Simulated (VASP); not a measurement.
## MgTe: dielectric tensor with r2SCAN

Crystal: MgTe.

```
Mg Te
1.0
     4.71496    0.00000    0.00000
    -2.35748    4.08328    0.00000
     0.00000    0.00000    7.27550
Mg Te
2 2
Direct
  0.33333 0.66667 0.99410
  0.66667 0.33333 0.49410
  0.33333 0.66667 0.38090
  0.66667 0.33333 0.88090
```

This cell differs from its parent crystal: epitaxial xy strain +3.0%.

```
Program                : VASP 6.6.1
Task                   : dielectric tensor
Functional             : r2SCAN
Potentials or basis    : VASP PAW PBE potentials, release 64 (Mg, Te)
Cutoff                 : 580 eV
k mesh                 : 6 × 6 × 4
Occupations            : gaussian, width 0.01 eV
Spin                   : no spin polarisation
Dipole correction      : no
Further INCAR settings : ALGO = Normal; EDIFF = 1e-08
```

```json
{
 "Band gap on the k mesh": "2.78 eV",
 "Electronic dielectric tensor (diagonal)": "4.90, 4.90, 4.98",
 "Born charges (mean of the diagonal)": "Mg +1.96; Te -1.96 e"
}
```

Levels at points of the mesh, in eV from the valence-band top:
| k point | band 5 | band 6 | band 7 | band 8 | band 9 | band 10 | band 11 | band 12 |
| --- | --- | --- | --- | --- | --- | --- | --- | --- |
| (0.00, 0.00, 0.00) | -0.84 | -0.28 | -0.28 | 0.00 | 2.78 | 2.96 | 5.37 | 5.37 |
| (0.50, 0.00, 0.00) | -2.05 | -1.52 | -1.09 | -0.63 | 3.25 | 4.17 | 4.71 | 5.73 |
| (0.00, 0.00, 0.50) | -0.58 | -0.58 | -0.58 | -0.58 | 3.58 | 3.58 | 5.62 | 5.62 |
| (0.50, 0.00, 0.50) | -1.13 | -1.13 | -0.90 | -0.90 | 3.54 | 3.54 | 4.62 | 4.62 |

Electronic dielectric tensor:
```
4.90 0.00 0.00
0.00 4.90 0.00
0.00 0.00 4.98
```

Born effective charge tensors (e):
atom 1, Mg
```
1.95 0.00 0.00
0.00 1.95 0.00
0.00 0.00 1.98
```
atom 2, Mg
```
1.95 0.00 0.00
0.00 1.95 0.00
0.00 0.00 1.98
```
atom 3, Te
```
-1.95  0.00  0.00
 0.00 -1.95  0.00
 0.00  0.00 -1.98
```
atom 4, Te
```
-1.95  0.00  0.00
 0.00 -1.95  0.00
 0.00  0.00 -1.98
```

Dipole moments of the cell (e·Å, modulo the quantum; the electronic one includes what the last applied field induces): ionic 0.000, 0.000, 18.532; electronic 0.000, 0.000, -0.480

Wall time 51 min on 1 thread of Intel(R) Xeon(R) 6975P-C (Granite Rapids) (shared host), peak memory 0.85 GiB.

Caveat: the cell differs from its parent crystal (epitaxial xy strain +3.0%); the structure was generated, so it needn't be the stable form of MgTe; spin-orbit coupling is left out, which moves the levels of the heavy elements. A k mesh can miss the band edges.

Checking the settings:

There is a warning in the output of the VASP run above:

```
One or more components of EFIELD_PEAD are too large for comfort. In
all probability, you are too near to the onset of Zener tunneling.
Possible SOLUTIONS:
) Choose a smaller electric field.
) Use a less dense grid of k-points.
```

The finite field is too strong for this gap and k mesh. Near the onset of Zener tunnelling the polarised state is no longer stable, and the response needn't be linear. A weaker field also needs a tight EDIFF, as the signal shrinks with it.

The run was repeated with this line in the INCAR, and nothing else changed:

```
EFIELD_PEAD = 0.002 0.002 0.002
```

The warning no longer appears.

|  | first run | second run |
| --- | --- | --- |
| electronic dielectric constant, mean of the diagonal | 4.92 | 4.93 |
| largest Born charge in size, mean of the diagonal (e) | 1.96 | 1.99 |

With the change the largest Born charge rises by 0.03 e. The weaker field's signal is nearer the noise of the electronic convergence, so the difference is a guide to the uncertainty rather than a correction.

Both runs used VASP 6.6.1, the later one in a build with local bug fixes that don't change this comparison. The second took 30 min on one core of an Intel Xeon 6975P-C, on a shared host.

Command line:

```sh
cat potpaw_PBE.64/Mg/POTCAR potpaw_PBE.64/Te/POTCAR > POTCAR
mpirun -np 1 vasp_std > vasp.out
```
